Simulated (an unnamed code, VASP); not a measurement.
# TiBr2: VASP beside the unnamed code, part 2 of 3

One calculation is typed for both programs; each brings its own data sets and cutoff. How far apart do they land?  The cell is taken from a series of runs on this material, whose earlier steps may have relaxed or scaled it; both programs get it as it stands.

VASP 6.6.1 and the unnamed code.

So far: Starting point; the unnamed code: single point, PBEsol.

## (3) VASP: single point, PBEsol

Level of this step: PBEsol, spin-polarised from a ferromagnetic start; plane waves and PAW (Br, Ti_sv) (VASP).

The same cell, functional, mesh and smearing now go to VASP, with its own data sets and cutoff.

Lines of VASP's logs that name or quote its potential files are left out.

The input, INCAR:

```
SYSTEM = TiBr2
PREC = Accurate
ENCUT = 400
EDIFF = 1E-06
NELM = 100
ISMEAR = -1
SIGMA = 0.02
LREAL = .FALSE.
ALGO = Normal
GGA = PS
NBANDS = 20
ISPIN = 2
MAGMOM = -0.01 -0.01 -1.06
LMAXMIX = 4
LORBIT = 11
LWAVE = .FALSE.
LCHARG = .FALSE.
KPAR = 2
ISIF = 0
```

The input, POSCAR:

```
TiBr2
1.0
    3.6289999998      0.0000000000      0.0000000000
   -1.8144999999      3.1428061902      0.0000000000
    0.0000000000      0.0000000000     18.2460000000
Br Ti
2 1
Direct
    0.3333333333      0.6666666667      0.5860907470
    0.6666666667      0.3333333333      0.4139092530
    0.0000000000      0.0000000000      0.5000000000
```

The input, KPOINTS:

```
Automatic mesh
0
Gamma
12 12 1
0 0 0
```

PAW data sets: Br and Ti_sv (PBE family, release 64).

The run is started by

```bash
> mpirun -np 2 vasp_std
```

Some long numbers in the logs are rounded to 6 decimals here.

The log of the run:

```text
[banner, memory and clock lines left out]
running    2 mpi-ranks, on    1 nodes
 distrk:  each k-point on    1 cores,    2 groups
 distr:  one band on    1 cores,    1 groups

 POSCAR found type information on POSCAR BrTi
 POSCAR found :  2 types and       3 ions
|                                                                             |
|               ----> ADVICE to this user running VASP <----                  |
|                                                                             |
|     You enforced a specific xc type in the INCAR file but a different       |
|     [... a line on the potential file left out ...]
|     I HOPE YOU KNOW WHAT YOU ARE DOING!                                     |
|                                                                             |

 LDA part: xc-table for (Slater+PW92), standard interpolation
 POSCAR, INCAR and KPOINTS ok, starting setup
 FFT: planning ... GRIDC
 FFT: planning ... GRID_SOFT
 FFT: planning ... GRID
 WAVECAR not read
 entering main loop
       N       E                     dE             d eps       ncg     rms          rms(c)
DAV:   1     0.187380133334E+03    0.18738E+03   -0.10535E+04  1824   0.854E+02
DAV:   2     0.947905570471E+01   -0.17790E+03   -0.17374E+03  1940   0.242E+02
DAV:   3    -0.150638970527E+02   -0.24543E+02   -0.24328E+02  2452   0.835E+01
DAV:   4    -0.161144083851E+02   -0.10505E+01   -0.10433E+01  2160   0.165E+01
DAV:   5    -0.161846082574E+02   -0.70200E-01   -0.70174E-01  2252   0.303E+00    0.103E+01
DAV:   6    -0.152136610897E+02    0.97095E+00   -0.65544E+00  1844   0.213E+01    0.450E+00
DAV:   7    -0.151831099427E+02    0.30551E-01   -0.60801E-01  1748   0.661E+00    0.235E+00
DAV:   8    -0.151878334360E+02   -0.47235E-02   -0.10816E-01  1776   0.188E+00    0.875E-01
DAV:   9    -0.152083997767E+02   -0.20566E-01   -0.11269E-02  1928   0.670E-01    0.430E-01
DAV:  10    -0.151978228548E+02    0.10577E-01   -0.25184E-03  1900   0.389E-01    0.261E-01
DAV:  11    -0.151809242487E+02    0.16899E-01   -0.93584E-03  1796   0.416E-01    0.163E-01
DAV:  12    -0.151768599570E+02    0.40643E-02   -0.40655E-03  1940   0.199E-01    0.132E-01
DAV:  13    -0.152007072277E+02   -0.23847E-01   -0.44639E-03  1848   0.225E-01    0.702E-02
DAV:  14    -0.152132667081E+02   -0.12559E-01   -0.14173E-03  2000   0.126E-01    0.355E-02
[...]
DAV:  20    -0.152193247490E+02   -0.26223E-04   -0.97829E-07  1568   0.421E-03    0.186E-03
DAV:  21    -0.152193598349E+02   -0.35086E-04   -0.18341E-06  1720   0.455E-03    0.117E-03
DAV:  22    -0.152193900326E+02   -0.30198E-04   -0.19427E-06  1716   0.401E-03    0.953E-04
DAV:  23    -0.152194069465E+02   -0.16914E-04   -0.10921E-06  1668   0.286E-03    0.462E-04
DAV:  24    -0.152194166383E+02   -0.96918E-05   -0.69941E-07  1560   0.198E-03    0.358E-04
DAV:  25    -0.152194185547E+02   -0.19164E-05   -0.55734E-08  1392   0.723E-04    0.157E-04
DAV:  26    -0.152194210645E+02   -0.25098E-05   -0.12102E-07  1408   0.690E-04    0.663E-05
DAV:  27    -0.152194216790E+02   -0.61451E-06   -0.17146E-08  1272   0.315E-04
   1 F= -.15219422E+02 E0= -.15218103E+02  d E =-.263828E-02  mag=    -1.2396
```

Parts of OUTCAR (step 3):

```text
ion  position               nearest neighbor table
   1  0.333  0.667  0.586-   3 2.62   3 2.62   3 2.62
   2  0.667  0.333  0.414-   3 2.62   3 2.62   3 2.62
   3  0.000  0.000  0.500-   1 2.62   2 2.62   2 2.62   1 2.62   2 2.62   1 2.62

  LATTYP: Found a hexagonal cell.
 ALAT       =     3.6289999998
 C/A-ratio  =     5.0278313588

 Subroutine GETGRP returns: Found 12 space group operations
 (whereof 12 operations were pure point group operations)

The static configuration has the point symmetry D_3d.

 Found     19 irreducible k-points:

   k-points           NKPTS =     19   k-points in BZ     NKDIM =     19   number of bands    NBANDS=     20

   dimension x,y,z NGX =    24 NGY =   24 NGZ =  120
   dimension x,y,z NGXF=    48 NGYF=   48 NGZF=  240

   ENCUT  =  400.0 eV  29.40 Ry    5.42 a.u.   5.92  5.92 29.75*2*pi/ulx,y,z

   NELECT =      26.0000    total number of electrons

 k-points in reciprocal lattice and weights: Automatic mesh
   0.00000000  0.00000000  0.00000000       0.007
   0.08333333 -0.00000000  0.00000000       0.042
   0.16666667 -0.00000000  0.00000000       0.042
   0.25000000 -0.00000000  0.00000000       0.042
   0.33333333 -0.00000000  0.00000000       0.042
   0.41666667  0.00000000  0.00000000       0.042
   0.50000000 -0.00000000  0.00000000       0.021
   0.08333333  0.08333333  0.00000000       0.042
   0.16666667  0.08333333  0.00000000       0.083
[...]
0.33333333  0.25000000  0.00000000       0.083
   0.33333333  0.33333333  0.00000000       0.014

 average (electrostatic) potential at core
       1 -68.1375       2 -68.1375       3 -81.9175

 E-fermi :  -0.4905

 spin component 1
 k-point     1 :       0.0000    0.0000    0.0000
  band No.  band energies     occupation
    ...
      8      -5.0306      1.00000
      9      -5.0010      1.00000
     10      -5.0010      1.00000
     11      -3.8521      1.00000
     12      -3.8521      1.00000
     13      -0.0724      0.00000
     14      -0.0688      0.00000
     15      -0.0688      0.00000
     16       1.2476      0.00000
     17       1.2476      0.00000
    ...

 k-point     2 :       0.0833   -0.0000    0.0000
  band No.  band energies     occupation
    ...
      8      -5.4166      1.00000
      9      -5.0100      1.00000
     10      -4.7541      1.00000
     11      -4.2105      1.00000
     12      -3.9481      1.00000
     13      -0.1368      0.00000
     14       0.0329      0.00000
     15       0.0331      0.00000
     16       1.0667      0.00000
     17       1.2380      0.00000
    ...

 k-point     3 :       0.1667   -0.0000    0.0000
  band No.  band energies     occupation
    ...
      8      -5.8776      1.00000
      9      -5.0380      1.00000
     10      -5.0052      1.00000
     11      -4.6877      1.00000
     12      -4.1821      1.00000
     13      -0.3163      0.00016
     14       0.2500      0.00000
     15       0.2732      0.00000
     16       0.8955      0.00000
     17       1.2407      0.00000
    ...

 k-point     4 :       0.2500   -0.0000    0.0000
  band No.  band energies     occupation
    ...
      9      -5.7881      1.00000
     10      -5.0857      1.00000
     11      -4.8043      1.00000
     12      -4.4505      1.00000
     13      -0.5584      0.96757
     14       0.4989      0.00000
     15       0.5299      0.00000
     16       1.0165      0.00000
     17       1.3054      0.00000
     18       3.2909      0.00000
    ...

 k-point     5 :       0.3333   -0.0000    0.0000
  band No.  band energies     occupation
    ...
      9      -6.0219      1.00000
     10      -5.1488      1.00000
     11      -5.0245      1.00000
     12      -4.6710      1.00000
     13      -0.7842      1.00000
     14       0.7322      0.00000
     15       0.7600      0.00000
     16       1.3794      0.00000
     17       1.4243      0.00000
     18       3.5147      0.00000
    ...

 k-point     6 :       0.4167    0.0000    0.0000
  band No.  band energies     occupation
    ...
      9      -5.7997      1.00000
     10      -5.2604      1.00000
     11      -5.2089      1.00000
     12      -4.8038      1.00000
     13      -0.9375      1.00000
     14       0.8647      0.00000
     15       1.0079      0.00000
     16       1.5324      0.00000
     17       1.7742      0.00000
     18       3.2613      0.00000
    ...

  energy-cutoff  :      400.00
  volume of cell :      208.10
      direct lattice vectors                 reciprocal lattice vectors
     3.629000000  0.000000000  0.000000000     0.275558005  0.159093488  0.000000000
    -1.814500000  3.142806190  0.000000000     0.000000000  0.318186977  0.000000000
     0.000000000  0.000000000 18.246000000     0.000000000  0.000000000  0.054806533

 POSITION                                       TOTAL-FORCE (eV/Angst)
 -----------------------------------------------------------------------------------
     -0.00000      2.09520     10.69381         0.000000     -0.000000      0.140334
      1.81450      1.04760      7.55219        -0.000000      0.000000     -0.140334
      0.00000      0.00000      9.12300         0.000000      0.000000      0.000000
 -----------------------------------------------------------------------------------
    total drift:                                0.000000      0.000000      0.000000

  FREE ENERGIE OF THE ION-ELECTRON SYSTEM (eV)
  ---------------------------------------------------
  free  energy   TOTEN  =       -15.2194216790 eV

  energy  without entropy=      -15.2167833958  energy(sigma->0) =      -15.21810254

 total charge
# of ion       s       p       d       tot
------------------------------------------
    1        1.602   3.245   0.038   4.885
    2        1.602   3.245   0.038   4.885
    3        2.127   6.080   1.996  10.204
--------------------------------------------------
tot          5.331  12.571   2.071  19.973

 magnetization (x)
# of ion       s       p       d       tot
------------------------------------------
    1        0.001   0.004  -0.010  -0.005
    2        0.001   0.004  -0.010  -0.005
    3       -0.008  -0.007  -0.952  -0.967
--------------------------------------------------
tot         -0.007   0.000  -0.971  -0.977

[... 6 further parts left out ...]
```

The cell holds one magnetic atom, so no antiferromagnetic order fits into it. LASPH is off, so gradient terms of the non-spherical density inside the spheres are left out; for open d or f shells this can shift gaps and moments.

## (4) Differences

Known differences besides the PAW data sets themselves: VASP starts from the moments at which the unnamed code ended; the cutoff is 420 eV in the unnamed code and 400 eV in VASP; the unnamed code makes its cores anew for this functional, VASP keeps those of its PBE data sets; VASP leaves aspherical gradient terms in its spheres out (LASPH is not set), the unnamed code keeps them; site moments are counted in spheres of each program's own size. Total energies have different zeros and are not compared.

The two programs side by side:

```tsv
quantity	unnamed code	VASP	difference
total moment (μB)	-1.42	-1.24	-0.18
moment on Ti3 (μB)	-1.06	-0.97	-0.09
```

Forces (eV/Å; atoms numbered as in POSCAR):

```tsv
atom	unnamed code x, y, z	VASP x, y, z
Br1	0.000, 0.000, 0.137	0.000, 0.000, 0.140
Br2	0.000, 0.000, -0.137	0.000, 0.000, -0.140
Ti3	0.000, 0.000, 0.000	0.000, 0.000, 0.000
```

The forces differ by 1.6 meV/Å r.m.s., which is 2.3 % of the r.m.s. force of 0.07 eV/Å (both taken over all components).

## (5) the unnamed code: single point, PBEsol, spin-orbit coupling

With cell and atoms fixed, the geometry can't cause a difference; cores, projectors, grids and the points listed under the comparison can.

The cell is taken from a series of runs on this material, whose earlier steps may have relaxed or scaled it; both programs get it as it stands.

The input, input.yaml:

```yaml
crystal:
  lattice:
    - [3.6289999998, 0.0, 0.0]
    - [-1.8144999999, 3.1428061902, 0.0]
    - [0.0, 0.0, 18.246]
  atoms:
    - { symbol: Br, position: [0.3333333333, 0.6666666667, 0.586090747] }
    - { symbol: Ti, position: [0.0, 0.0, 0.5], spin: 0.6, spin_axis: [0, 0, -1] }
    - { symbol: Br, position: [0.6666666667, 0.3333333333, 0.413909253] }
magnetization:
  noncollinear: true
  spin_orbit: true
kpoints:
  mp_grid: { grid: [12, 12, 1] }
  band_path:
    path:
      - [0.3333333333333, 0.3333333333333, 0.0]
      - [0.0, 0.0, 0.0]
      - [0.5, 0.0, 0.0]
      - [0.3333333333333, 0.3333333333333, 0.0]
    npoints: 20
scf:
  occupations: { method: fermi_dirac, width: 0.02 }
  n_extra_bands: 16
hamiltonian:
  xc: pbesol
  pseudopotentials: { kind: paw_fr }
output:
  forces: true
  write_potential: true
  volumetric_format: []
  fatbands: true
```

The run is started by

```bash
> dft run input.yaml --threads 2 --pin off --max-ram 4096MiB --backend cpu --events-out ev --progress --plain --runs-dir out
```

The log of the run:

```text
[...]
Crystal: 3 atoms, lattice volume = 208.100 Å³
Basis set: ecut = 420 eV, 4021 PW (Γ), exchange–correlation on 50×50×250 points (8 copies of the dense FFT grid, shifted against one another)
Bands: 42, of which v1, the nominal top of the filled ones, is band 26 counted from 1 (25 counted from 0)
Symmetry: 6 space group operations + 6 with time reversal
[...]
k-point 0: bands = [... 22 lower, -2.6558, -2.6245, -0.0637, -0.0628, 0.0535, 1.0566, 1.0809, 1.0844, ... 12 higher]
  k-point 1: bands = [... 22 lower, -2.8672, -2.8153, -0.0908, 0.0390, 0.1510, 1.0057, 1.1669, 1.1865, ... 12 higher]
  k-point 2: bands = [... 22 lower, -3.1624, -3.0906, -0.2359, 0.2692, 0.3737, 0.8241, 1.3829, 1.4300, ... 12 higher]
  k-point 18: bands = [... 22 lower, -4.4355, -4.3953, 0.5203, 0.5418, 0.5918, 1.6371, 1.6454, 1.6937, ... 12 higher]
[key lines of the parts left out:]
SCF converged after 32 iterations
Magnetization: |M| = 1.4047 μB,  M = (-0.0000, +0.0000, -1.4047) μB
Free energy (F): -7950.803050 eV
Fermi energy:    0.565541 eV
```

Run time: 2.5 min. Hardware: 2 threads of Intel Xeon 6975P-C (Granite Rapids), shared host; peak memory 1.1 GiB.

## (6) VASP: single point, PBEsol, spin-orbit coupling

The same cell, functional, mesh and smearing now go to VASP, with its own data sets and cutoff.

Changes to INCAR since step 3:

```diff
@@ -10,5 +10,10 @@
 GGA = PS
-NBANDS = 20
-ISPIN = 2
-MAGMOM = -0.01 -0.01 -1.06
+LNONCOLLINEAR = .TRUE.
+MAGMOM = -0 -0 -0.03 -0 -0 -0.03 -0 -0 -0.99
+NBANDS = 38
+GGA_COMPAT = .FALSE.
+LASPH = .TRUE.
+LSORBIT = .TRUE.
+LORBMOM = .TRUE.
+ISYM = -1
 LMAXMIX = 4
```

POSCAR is that of step 3.

KPOINTS is that of step 3.

The run is started by

```bash
> mpirun -np 2 vasp_ncl
```

The log of the run:

```text
[banner, memory and clock lines left out]
running    2 mpi-ranks, on    1 nodes
[...]
[... a notice as in an earlier step ...]

 LDA part: xc-table for (Slater+PW92), standard interpolation
 POSCAR, INCAR and KPOINTS ok, starting setup
[...]
entering main loop
       N       E                     dE             d eps       ncg     rms          rms(c)
DAV:   1     0.225485637590E+03    0.22549E+03   -0.10187E+04 13096   0.926E+02
DAV:   2     0.169849248246E+02   -0.20850E+03   -0.20204E+03 14206   0.272E+02
DAV:   3    -0.133250402543E+02   -0.30310E+02   -0.30044E+02 16204   0.988E+01
DAV:   4    -0.160157202896E+02   -0.26907E+01   -0.26725E+01 17466   0.266E+01
[...]
DAV:  33    -0.152842060754E+02    0.91441E-05   -0.11544E-05 15142   0.326E-02    0.204E-02
DAV:  34    -0.152842142288E+02   -0.81534E-05   -0.54980E-06 11608   0.252E-02    0.206E-02
DAV:  35    -0.152842139703E+02    0.25851E-06   -0.45830E-07  9178   0.673E-03
   1 F= -.15284214E+02 E0= -.15282375E+02  d E =-.367807E-02  mag=     0.0004     0.0005    -1.3157
```

From OUTCAR (step 6):

```text
 POSITION                                       TOTAL-FORCE (eV/Angst)
 -----------------------------------------------------------------------------------
     -0.00000      2.09520     10.69381         0.000101      0.000048      0.147764
      1.81450      1.04760      7.55219         0.000031      0.000009     -0.147417
      0.00000      0.00000      9.12300        -0.000132     -0.000057     -0.000347
 -----------------------------------------------------------------------------------
    total drift:                               -0.000219     -0.000079     -0.000483

  FREE ENERGIE OF THE ION-ELECTRON SYSTEM (eV)
  ---------------------------------------------------
  free  energy   TOTEN  =       -15.2842139703 eV

  energy  without entropy=      -15.2805358974  energy(sigma->0) =      -15.28237493

 magnetization (x)
# of ion       s       p       d       tot
------------------------------------------
    1       -0.000  -0.000   0.000  -0.000
    2       -0.000  -0.000   0.000  -0.000
    3       -0.000   0.000   0.000   0.000
--------------------------------------------------
tot         -0.000  -0.000   0.000   0.000

 magnetization (y)
# of ion       s       p       d       tot
------------------------------------------
    1       -0.000  -0.000   0.000  -0.000
    2       -0.000  -0.000   0.000  -0.000
    3        0.000   0.000   0.000   0.001
--------------------------------------------------
tot         -0.000  -0.000   0.001   0.000

 magnetization (z)
# of ion       s       p       d       tot
------------------------------------------
    1        0.001   0.004  -0.010  -0.006
    2        0.001   0.004  -0.010  -0.006
    3       -0.009  -0.008  -1.010  -1.027
--------------------------------------------------
tot         -0.007  -0.001  -1.031  -1.039

[... 1 part as in an earlier step ...]

[... 2 further parts left out ...]
[key lines of the parts left out:]
E-fermi :  -0.4592
```

## (7) Differences

What differs besides the data sets and the points named for the pairs above, as far as they apply: spin-orbit coupling enters by fully relativistic files in the unnamed code and inside the spheres in VASP. Total energies have different zeros and are not compared.

Both answers:

```tsv
quantity	unnamed code	VASP	difference
moment on Ti3, size (μB)	0.99	1.03	-0.04
```

Forces (eV/Å; atoms numbered as in POSCAR):

```tsv
atom	unnamed code x, y, z	VASP x, y, z
Br1	0.000, 0.000, 0.138	0.000, 0.000, 0.148
Br2	0.000, 0.000, -0.138	0.000, 0.000, -0.147
Ti3	0.000, 0.000, 0.000	0.000, 0.000, 0.000
```

The forces differ by 4.3 meV/Å r.m.s., which is 6.2 % of the r.m.s. force of 0.07 eV/Å (both taken over all components).

## Rerun: LASPH was left off

The input of VASP's single point in step 3 doesn't set LASPH, which is off by default. Inside the PAW spheres, exchange and correlation then miss part of what the density's non-spherical shape contributes. That usually matters most for d and f shells, such as those of Ti, and VASP doesn't warn of it.

The rerun turns LASPH on. Its thresholds are tighter too, and the first input is also run with tightened thresholds, to tell their effect from the setting's. Changes to INCAR:

```diff
-EDIFF = 1E-06
+EDIFF = 1E-08
-NELM = 100
+NELM = 300
+LASPH = .TRUE.
```

Started by `mpirun -np 2 vasp_std`, it ends with:

```text
DAV:  58    -0.152259026789E+02   -0.13047E-05   -0.15540E-07  1920   0.267E-03    0.121E-02
DAV:  59    -0.152259018316E+02    0.84730E-06   -0.14114E-08  1436   0.106E-03    0.121E-02
DAV:  60    -0.152259018248E+02    0.68139E-08   -0.36987E-10  1148   0.178E-04
   1 F= -.15225902E+02 E0= -.15224005E+02  d E =-.379459E-02  mag=    -1.3187
```

The runs of the test:

| run | LASPH | moment of the cell (μB) | largest atomic moment (μB) | largest force (eV/Å) |
| --- | --- | --- | --- | --- |
| first run | off | 1.240 | 0.967 | 0.140 |
| tighter thresholds | off | 1.240 | 0.967 | 0.140 |
| rerun | on | 1.319 | 1.025 | 0.144 |

The first run was on 2 MPI ranks of AMD EPYC 7R43 (Zen 3), shared host. The new runs used another build of VASP 6.6.1, on 2 MPI ranks of AMD EPYC (Zen 4) in a virtual machine, shared host.

The moment of the cell goes from 1.240 to 1.319 μB (+6.4 %) and the largest atomic moment goes from 0.967 to 1.025 μB (+6.0 %). Single force components change by up to 0.003 eV/Å. The new values replace the first ones. The other numbers above are still those of the first settings.

Beside the unnamed code, whose run is unchanged (differences are the unnamed code less VASP):

| quantity | unnamed code | VASP, first | VASP, rerun | difference, first | difference, rerun |
| --- | --- | --- | --- | --- | --- |
| moment of the cell (μB) | 1.423 | 1.240 | 1.319 | +0.184 | +0.105 |

The rerun lies closer to the unnamed code, so VASP's set-up was at least part of the first difference there. The r.m.s. difference from the unnamed code's forces goes from 1.6 to 3 meV/Å.

[end of part 2 of 3]

[Lines on the potential files, build, host, timing and source positions are cut from VASP's logs without a mark.]

[Logs are printed without paths, hosts, clocks, repeated set-up lines and the standing remarks that a program may print on its own settings, such as how far it seeks lower states.]

[Hosts, paths, dates, database ids (printed as entryN), source tags and the programs' standing remarks are cut or masked in the printed files.]
